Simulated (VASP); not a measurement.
Here is a VASP 6.6.1 calculation.

Contents of INCAR:

```
  PREC = Accurate
  ENCUT = 600
  EDIFF = 1E-8
  ISMEAR = -1
  SIGMA = 0.08
  LREAL = False
  LASPH = True
  NELM = 120
  ALGO = Normal
  ISIF = 2
  LWAVE = False
  LCHARG = False
  IBRION = 8
  NSW = 1
  GGA_COMPAT = False
```

Contents of KPOINTS:

```
regular mesh
0
Gamma
  14 14 14
```

File POSCAR:

```
NbC
1.0
    0.0000000000      2.2246117942      2.2246117942
    2.2246117942      0.0000000000      2.2246117942
    2.2246117942      2.2246117942      0.0000000000
Nb C
1 1
Direct
    0.0000000000      0.0000000000      0.0000000000
    0.5000000000      0.5000000000      0.5000000000
```

Potentials or basis: VASP PAW LDA potentials, release 64 (Nb_sv, C).

Command:

```bash
$ cat potpaw_LDA.64/Nb_sv/POTCAR potpaw_LDA.64/C/POTCAR > POTCAR
$ mpirun -np 1 vasp_std > vasp.out
```

Predict the highest phonon frequency at Γ.

535 cm⁻¹.

Phonon frequencies in cm⁻¹ (negative: imaginary):
| q point | frequencies |
| --- | --- |
| (0.000, 0.000, 0.000) | 0 0 0 535 535 535 |

Caveat: the cell stands under pressure or tension, which shifts response properties.

Timing: the LDA phonon run behind this needed 16 min of wall time on one MPI rank of Intel Xeon 8259CL. The host was shared with other jobs.

Refining the calculation:

There is a warning in the output of the VASP run above:

```
Your highest band is occupied at some k-points! Unless you are
performing a calculation for an insulator or semiconductor, without
unoccupied bands, you have included TOO FEW BANDS!! Please increase
the parameter NBANDS in file INCAR to ensure that the highest band
is unoccupied at all k-points. It is always recommended to include
a few unoccupied bands to accelerate the convergence of
molecular-dynamics runs (even for insulators or semiconductors),
since the presence of unoccupied bands improves wavefunction
prediction and helps to suppress 'band-crossings'.
```

With 12 bands the highest one wasn't always empty. A run without an empty band can't tell whether further states should be occupied, and if they should, its results are off.

So the calculation was run again with this line in the INCAR, and nothing else changed:

```
NBANDS = 18
```

The warning no longer appears.

|  | first run | second run |
| --- | --- | --- |
| highest mode of the calculated cell (cm⁻¹) | 535 | 535 |

Here the values hardly move, which could only be known by checking.

Both runs used VASP 6.6.1, the later one in a build with local bug fixes. The second took 8.2 min on one core of an Intel Xeon Platinum 8375C, on a shared host.
